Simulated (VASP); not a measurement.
**The low-index faces of Ti**

How do surface energy, work function and relaxation of Ti depend on the face?

Method: PBEsol; plane waves and PAW (Ti), in VASP 6.6.1.

### 1. Set-up

The structure is hexagonal, space group P6_3/mmc (No. 194). The conventional cell has a = 2.950 Å, b = 2.950 Å, c = 4.685 Å, α = 90.00°, β = 90.00°, γ = 120.00°. Nearest to Ti lie 12 Ti at 2.90 to 2.95 Å.

### 2. The bulk reference, job relaxation, k-mesh 15×15×8

The bulk crystal is relaxed first, so that the slabs are cut at this functional's lattice.

INCAR reads:

```
SYSTEM = Ti
PREC = Accurate
ENCUT = 420
EDIFF = 1E-06
NELM = 120
ISMEAR = 1
SIGMA = 0.15
LREAL = .FALSE.
ALGO = Normal
GGA = PS
NBANDS = 10
LASPH = .TRUE.
LORBIT = 11
LWAVE = .FALSE.
LCHARG = .FALSE.
KPAR = 4
IBRION = 2
NSW = 30
ISIF = 3
EDIFFG = -0.01
POTIM = 0.4
```

POSCAR reads:

```
Ti
1.0
    2.9500000000      0.0000000000      0.0000000000
   -1.4750000000      2.5547749412      0.0000000000
    0.0000000000      0.0000000000      4.6846000000
Ti
2
Direct
    0.0000000000      0.0000000000      0.0000000000
    0.3333333333      0.6666666667      0.5000000000
```

KPOINTS reads:

```
Automatic mesh
0
Gamma
15 15 8
0 0 0
```

PAW data sets: Ti (PBE family, release 64).

Started as:

```console
$ mpirun -np 4 vasp_std
```

The log of the run:

```text
[banner, memory and clock lines left out]
running    4 mpi-ranks, on    1 nodes
 distrk:  each k-point on    1 cores,    4 groups
 distr:  one band on    1 cores,    1 groups

 POSCAR found type information on POSCAR Ti
 POSCAR found :  1 types and       2 ions
|                                                                             |
|               ----> ADVICE to this user running VASP <----                  |
|                                                                             |
|     You enforced a specific xc type in the INCAR file but a different       |
|     [... a line on the potential file left out ...]
|     I HOPE YOU KNOW WHAT YOU ARE DOING!                                     |
|                                                                             |

 LDA part: xc-table for (Slater+PW92), standard interpolation
 POSCAR, INCAR and KPOINTS ok, starting setup
 FFT: planning ... GRIDC
 FFT: planning ... GRID_SOFT
 FFT: planning ... GRID
 WAVECAR not read
 entering main loop
       N       E                     dE             d eps       ncg     rms          rms(c)
DAV:   1     0.804571544701E+01    0.80457E+01   -0.28071E+03  2708   0.590E+02
DAV:   2    -0.179510448891E+02   -0.25997E+02   -0.25023E+02  2716   0.102E+02
DAV:   3    -0.189559766449E+02   -0.10049E+01   -0.96931E+00  3830   0.225E+01
DAV:   4    -0.189664706510E+02   -0.10494E-01   -0.10426E-01  3464   0.200E+00
DAV:   5    -0.189665047686E+02   -0.34118E-04   -0.34110E-04  3192   0.919E-02    0.157E+01
DAV:   6    -0.167833533124E+02    0.21832E+01   -0.51657E+00  2728   0.202E+01    0.409E+00
DAV:   7    -0.165288799890E+02    0.25447E+00   -0.11675E+00  3070   0.889E+00    0.700E-01
DAV:   8    -0.165144094767E+02    0.14471E-01   -0.22221E-02  2808   0.142E+00    0.239E-01
DAV:   9    -0.165120720767E+02    0.23374E-02   -0.54918E-03  3150   0.431E-01    0.493E-02
DAV:  10    -0.165120260702E+02    0.46007E-04   -0.16535E-04  3018   0.117E-01    0.108E-02
DAV:  11    -0.165120223995E+02    0.36706E-05   -0.10303E-05  3332   0.273E-02    0.273E-03
DAV:  12    -0.165120217741E+02    0.62540E-06   -0.37364E-07  1408   0.509E-03
   1 F= -.16512022E+02 E0= -.16513057E+02  d E =-.165120E+02
 curvature:   0.00 expect dE= 0.000E+00 dE for cont linesearch  0.000E+00
 trial: gam= 0.00000 g(F)=  0.173E-49 g(S)=  0.148E+00 ort = 0.000E+00 (trialstep = 0.100E+01)
 search vector abs. value=  0.148E+00
 bond charge predicted
       N       E                     dE             d eps       ncg     rms          rms(c)
DAV:   1    -0.165991986471E+02   -0.87176E-01   -0.37417E+00  2700   0.197E+01    0.307E+00
DAV:   2    -0.165616589916E+02    0.37540E-01   -0.74574E-02  2704   0.232E+00    0.124E+00
DAV:   3    -0.165549047473E+02    0.67542E-02   -0.18561E-02  2858   0.963E-01    0.228E-01
DAV:   4    -0.165546715668E+02    0.23318E-03   -0.23992E-03  2704   0.443E-01    0.229E-02
DAV:   5    -0.165545457252E+02    0.12584E-03   -0.14891E-04  2820   0.114E-01    0.107E-02
DAV:   6    -0.165545322890E+02    0.13436E-04   -0.65898E-06  2994   0.159E-02    0.884E-04
DAV:   7    -0.165545325674E+02   -0.27833E-06   -0.63062E-08  1360   0.244E-03
   2 F= -.16554533E+02 E0= -.16555352E+02  d E =-.425108E-01
[...]
3 F= -.16565434E+02 E0= -.16566274E+02  d E =-.534119E-01
[...]
4 F= -.16565413E+02 E0= -.16566255E+02  d E =-.533911E-01
[...]
5 F= -.16565465E+02 E0= -.16566322E+02  d E =-.523765E-04
[...]
6 F= -.16565503E+02 E0= -.16566393E+02  d E =-.902880E-04
[...]
7 F= -.16565508E+02 E0= -.16566395E+02  d E =-.536810E-05
 trial-energy change:   -0.000005  1 .order   -0.000005   -0.000064    0.000055
 step:   0.6919(harm=  0.6919)  dis= 0.00000  next Energy=   -16.565520 (dE=-0.172E-04)
 bond charge predicted
       N       E                     dE             d eps       ncg     rms          rms(c)
DAV:   1    -0.165655279167E+02   -0.19628E-04   -0.43514E-04  2700   0.214E-01    0.334E-02
DAV:   2    -0.165655226266E+02    0.52901E-05   -0.87212E-06  2682   0.246E-02    0.139E-02
DAV:   3    -0.165655212235E+02    0.14031E-05   -0.19707E-06  1910   0.959E-03    0.262E-03
DAV:   4    -0.165655210172E+02    0.20632E-06   -0.34174E-07  1350   0.573E-03
   8 F= -.16565521E+02 E0= -.16566409E+02  d E =-.178985E-04
 curvature:  -0.35 expect dE=-0.888E-07 dE for cont linesearch -0.842E-07
 trial: gam= 0.00000 g(F)=  0.332E-49 g(S)=  0.257E-06 ort =-0.348E-05 (trialstep = 0.117E+01)
 search vector abs. value=  0.257E-06
 reached required accuracy - stopping structural energy minimisation
```

Wall time 57 s (4 MPI ranks of AMD EPYC 7R43, shared host); peak memory 0.49 GiB; 3.4 min of CPU time.

The logs omit lines about the potential files and the build; timing stands in the text.

Parts of OUTCAR (step 2):

```text
ion  position               nearest neighbor table
   1  0.000  0.000  0.000-   2 2.90   2 2.90   2 2.90   2 2.90   2 2.90   2 2.90
   2  0.333  0.667  0.500-   1 2.90   1 2.90   1 2.90   1 2.90   1 2.90   1 2.90

  LATTYP: Found a hexagonal cell.
 ALAT       =     2.9500000000
 C/A-ratio  =     1.5880000000

 Subroutine GETGRP returns: Found 24 space group operations
 (whereof 12 operations were pure point group operations)

The static configuration has the point symmetry D_3h.
 The point group associated with its full space group is D_6h.

 Found    135 irreducible k-points:

   k-points           NKPTS =    135   k-points in BZ     NKDIM =    135   number of bands    NBANDS=     10

   dimension x,y,z NGX =    20 NGY =   20 NGZ =   32
   dimension x,y,z NGXF=    40 NGYF=   40 NGZF=   64

   ENCUT  =  420.0 eV  30.87 Ry    5.56 a.u.   4.93  4.93  7.83*2*pi/ulx,y,z

   NELECT =       8.0000    total number of electrons

 k-points in reciprocal lattice and weights: Automatic mesh
   0.00000000  0.00000000  0.00000000       0.001
   0.06666667  0.00000000  0.00000000       0.003
   0.13333333  0.00000000  0.00000000       0.003
   0.20000000  0.00000000  0.00000000       0.003
   0.26666667  0.00000000  0.00000000       0.003
   0.33333333  0.00000000  0.00000000       0.003
   0.40000000  0.00000000  0.00000000       0.003
   0.46666667  0.00000000  0.00000000       0.003
   0.06666667  0.06666667  0.00000000       0.003
[...]
0.33333333  0.26666667  0.50000000       0.007
   0.33333333  0.33333333  0.50000000       0.001

 average (electrostatic) potential at core
       1 -26.0657       2 -26.0657

 E-fermi :   3.2482

 k-point     1 :       0.0000    0.0000    0.0000
  band No.  band energies     occupation
      1      -3.0202      2.00000
      2       0.4448      2.00000
      3       4.0178     -0.00000
      4       4.0178     -0.00000
      5       4.1423     -0.00000
      6       4.1557     -0.00000
      7       4.5562     -0.00000
    ...

 k-point     2 :       0.0667    0.0000    0.0000
  band No.  band energies     occupation
      1      -2.8903      2.00000
      2       0.5481      2.00000
      3       3.7655     -0.00001
      4       3.8762     -0.00000
      5       4.1123     -0.00000
      6       4.3533     -0.00000
      7       4.4929     -0.00000
    ...

 k-point     3 :       0.1333    0.0000    0.0000
  band No.  band energies     occupation
      1      -2.5112      2.00000
      2       0.8304      2.00000
      3       3.3053      0.40485
      4       3.3885     -0.03397
      5       4.2914     -0.00000
      6       4.3882     -0.00000
      7       4.6330     -0.00000
    ...

  Total        0.0017117      0.0017117      0.0027265      0.0000000      0.0000000     -0.0000000
  in kB        0.0829199      0.0829199      0.1320749      0.0000000      0.0000000     -0.0000000
  external PRESSURE =       0.0993049 kB  Pullay stress =       0.0000000 kB

  energy-cutoff  :      420.00
  volume of cell :       33.07
      direct lattice vectors                 reciprocal lattice vectors
     2.891511499  0.000000000 -0.000000000     0.345839884  0.199670750 -0.000000000
    -1.445755749  2.504122413  0.000000000     0.000000000  0.399341500  0.000000000
     0.000000000 -0.000000000  4.567843984     0.000000000 -0.000000000  0.218921663

 POSITION                                       TOTAL-FORCE (eV/Angst)
 -----------------------------------------------------------------------------------
      0.00000     -0.00000      0.00000         0.000000      0.000000     -0.000000
     -0.00000      1.66941      2.28392        -0.000000     -0.000000      0.000000
 -----------------------------------------------------------------------------------
    total drift:                                0.000000     -0.000000     -0.000000

  FREE ENERGIE OF THE ION-ELECTRON SYSTEM (eV)
  ---------------------------------------------------
  free  energy   TOTEN  =       -16.5655210172 eV

  energy  without entropy=      -16.5681850544  energy(sigma->0) =      -16.56640903

 reached required accuracy - stopping structural energy minimisation

 total charge
# of ion       s       p       d       tot
------------------------------------------
    1        0.573   0.617   2.432   3.621
    2        0.573   0.617   2.432   3.621
--------------------------------------------------
tot          1.145   1.233   4.863   7.242

[... 3 further parts left out ...]
```

CONTCAR:

```
Ti
   1.00000000000000
     2.8915114988792370    0.0000000000000000   -0.0000000000000000
    -1.4457557494396185    2.5041224133980093    0.0000000000000000
     0.0000000000000000   -0.0000000000000000    4.5678439838553162
  Ti
     2
Direct
     0.0000000000000000    0.0000000000000000    0.0000000000000000
     0.3333333332999970    0.6666666667000030    0.5000000000000000
```

The PAW data sets were made with PBE, which is usual practice but a small mismatch for other functionals. The data set Ti keeps the semicore shell frozen, which is cheaper and a little less accurate. The run keeps the 24 symmetry operations of its start, so it cannot find a distortion of lower symmetry.

Relaxation path:

```
step  energy less that of the first step (eV)  largest force (eV/Å)  pressure (GPa)  volume (Å³)
   1                                   0.0000                0.0000           -7.26        35.31
   2                                  -0.0425                0.0000            3.82        32.13
   3                                  -0.0534                0.0000            0.02        33.07
   4                                  -0.0534                0.0000           -0.14        33.11
   5                                  -0.0534                0.0000           -0.14        33.11
   6                                  -0.0535                0.0000           -0.14        33.11
   7                                  -0.0535                0.0000            0.12        33.04
   8                                  -0.0535                0.0000            0.01        33.07
```

```
conventional cell, symmetrised  before  after  change
                         a (Å)   2.950  2.892  -2.0 %
                         b (Å)   2.950  2.892  -2.0 %
                         c (Å)   4.685  4.568  -2.5 %
              volume (Å³/atom)   17.65  16.54  -6.3 %
```

Final coordinates:

```xyz
2
Lattice="2.8915 0.0000 0.0000 -1.4458 2.5041 0.0000 0.0000 0.0000 4.5678" Properties=species:S:1:pos:R:3 pbc="T T T"
Ti    0.0000    0.0000    0.0000
Ti    0.0000    1.6694    2.2839
```

Numbers from this step:

- electronic cycles: 45
- electrons: 8
- free energy (TOTEN): -16.57 eV
- energy at zero smearing: -16.57 eV
- Fermi energy: 3.248 eV
- labelled metallic, from the levels on this mesh: yes

The run ended after 8 ionic steps, 0.053 eV below its first step, once forces and stress met EDIFFG = -0.01.

Energy at zero smearing: -16.56641 eV.

### 3. The bulk reference, job self-consistent run, k-mesh 18×18×10

INCAR reads:

```
SYSTEM = Ti
PREC = Normal
ENCUT = 320
EDIFF = 1E-06
NELM = 120
ISMEAR = 1
SIGMA = 0.15
LREAL = .FALSE.
ALGO = Fast
GGA = PS
NBANDS = 10
LASPH = .TRUE.
LORBIT = 11
LWAVE = .FALSE.
LCHARG = .FALSE.
KPAR = 4
```

POSCAR reads:

```
Ti
1.0
    2.8915114989      0.0000000000      0.0000000000
   -1.4457557494      2.5041224134      0.0000000000
    0.0000000000      0.0000000000      4.5678439839
Ti
2
Direct
    0.0000000000      0.0000000000      0.0000000000
    0.3333333333      0.6666666667      0.5000000000
```

KPOINTS reads:

```
Automatic mesh
0
Gamma
18 18 10
0 0 0
```

Started as:

```console
$ mpirun -np 4 vasp_std
```

The log of the run:

```text
[banner, memory and clock lines left out]
running    4 mpi-ranks, on    1 nodes
 distrk:  each k-point on    1 cores,    4 groups
 distr:  one band on    1 cores,    1 groups

 POSCAR found type information on POSCAR Ti
 POSCAR found :  1 types and       2 ions
 [... a notice as in an earlier step ...]

 LDA part: xc-table for (Slater+PW92), standard interpolation
 POSCAR, INCAR and KPOINTS ok, starting setup
 FFT: planning ... GRIDC
 FFT: planning ... GRID_SOFT
 FFT: planning ... GRID
 WAVECAR not read
 entering main loop
       N       E                     dE             d eps       ncg     rms          rms(c)
DAV:   1     0.622144494111E+01    0.62214E+01   -0.24198E+03  4448   0.479E+02
DAV:   2    -0.178961386097E+02   -0.24118E+02   -0.23006E+02  4488   0.976E+01
DAV:   3    -0.187822640371E+02   -0.88613E+00   -0.87042E+00  6236   0.210E+01
DAV:   4    -0.187889411757E+02   -0.66771E-02   -0.66595E-02  5536   0.169E+00
DAV:   5    -0.187889599251E+02   -0.18749E-04   -0.18749E-04  5360   0.781E-02    0.169E+01
RMM:   6    -0.168193584836E+02    0.19696E+01   -0.34569E+00  4440   0.180E+01    0.475E+00
RMM:   7    -0.165595695462E+02    0.25979E+00   -0.17000E+00  4481   0.889E+00    0.965E-01
RMM:   8    -0.165630253571E+02   -0.34558E-02   -0.23412E-01  4633   0.473E+00    0.772E-01
RMM:   9    -0.165690645095E+02   -0.60392E-02   -0.10388E-01  4850   0.211E+00    0.631E-01
RMM:  10    -0.165657183254E+02    0.33462E-02   -0.31502E-02  4572   0.186E+00    0.624E-02
RMM:  11    -0.165659387596E+02   -0.22043E-03   -0.33060E-03  5074   0.283E-01    0.150E-02
RMM:  12    -0.165659663752E+02   -0.27616E-04   -0.32622E-04  5313   0.112E-01    0.568E-02
RMM:  13    -0.165659697891E+02   -0.34138E-05   -0.71214E-05  5236   0.605E-02    0.882E-03
RMM:  14    -0.165659699699E+02   -0.18087E-06   -0.16568E-05  5041   0.205E-02    0.109E-03
RMM:  15    -0.165659702732E+02   -0.30323E-06   -0.18431E-06  3575   0.981E-03
   1 F= -.16565970E+02 E0= -.16566971E+02  d E =0.300358E-02
```

Run time: 14 s. Hardware: 4 MPI ranks; peak memory 0.39 GiB; 50 s of CPU time.

Parts of OUTCAR (step 3):

```text
  LATTYP: Found a hexagonal cell.
 ALAT       =     2.8915114989
 C/A-ratio  =     1.5797426314

 Found    222 irreducible k-points:

   k-points           NKPTS =    222   k-points in BZ     NKDIM =    222   number of bands    NBANDS=     10

   dimension x,y,z NGX =    14 NGY =   14 NGZ =   20
   dimension x,y,z NGXF=    28 NGYF=   28 NGZF=   40

   ENCUT  =  320.0 eV  23.52 Ry    4.85 a.u.   4.22  4.22  6.66*2*pi/ulx,y,z

   NELECT =       8.0000    total number of electrons

 E-fermi :   3.2475

 k-point     1 :       0.0000    0.0000    0.0000
  band No.  band energies     occupation
      1      -3.0200      2.00000
      2       0.4452      2.00000
      3       4.0165     -0.00000
      4       4.0165     -0.00000
      5       4.1437     -0.00000
      6       4.1576     -0.00000
      7       4.5548     -0.00000
    ...

 k-point     2 :       0.0556   -0.0000    0.0000
  band No.  band energies     occupation
      1      -2.9296      2.00000
      2       0.5173      2.00000
      3       3.8206     -0.00000
      4       3.9532     -0.00000
      5       4.0822     -0.00000
      6       4.3161     -0.00000
      7       4.5088     -0.00000
    ...

  Total       -0.0097516     -0.0097516      0.0269912     -0.0000000     -0.0000000     -0.0000000
  in kB       -0.4723857     -0.4723857      1.3074966     -0.0000000     -0.0000000     -0.0000000
  external PRESSURE =       0.1209084 kB  Pullay stress =       0.0000000 kB

  energy-cutoff  :      320.00
  volume of cell :       33.07
      direct lattice vectors                 reciprocal lattice vectors
     2.891511499  0.000000000  0.000000000     0.345839884  0.199670750  0.000000000
    -1.445755749  2.504122413  0.000000000     0.000000000  0.399341500  0.000000000
     0.000000000  0.000000000  4.567843984     0.000000000  0.000000000  0.218921663

 POSITION                                       TOTAL-FORCE (eV/Angst)
 -----------------------------------------------------------------------------------
      0.00000      0.00000      0.00000        -0.000000      0.000000      0.000000
     -0.00000      1.66941      2.28392         0.000000     -0.000000      0.000000
 -----------------------------------------------------------------------------------
    total drift:                               -0.000000      0.000000     -0.000000

  FREE ENERGIE OF THE ION-ELECTRON SYSTEM (eV)
  ---------------------------------------------------
  free  energy   TOTEN  =       -16.5659702732 eV

  energy  without entropy=      -16.5689738504  energy(sigma->0) =      -16.56697147

 total charge
# of ion       s       p       d       tot
------------------------------------------
    1        0.573   0.617   2.431   3.620
    2        0.573   0.617   2.431   3.620
--------------------------------------------------
tot          1.145   1.233   4.863   7.241

[... 2 parts as in an earlier step ...]

[... 7 further parts left out ...]
```

This step gave:

- electronic cycles: 15

Energy at zero smearing: -16.56697 eV.

The run ends at a pressure of 0.01 GPa.

(Continued in part 2 of 5.)

[Lines on the potential files, build, host, timing and source positions are cut from VASP's logs without a mark.]

[Logs are printed without paths, hosts, clocks, repeated set-up lines and the standing remarks that a program may print on its own settings, such as how far it seeks lower states.]

[Hosts, paths, dates, database ids (printed as entryN), source tags and the programs' standing remarks are cut or masked in the printed files.]

[Runs that stopped without an error message from VASP are left out.]

[In band tables of VASP the shares of atoms and orbitals are scaled to a sum of 1 inside the atoms' spheres.]
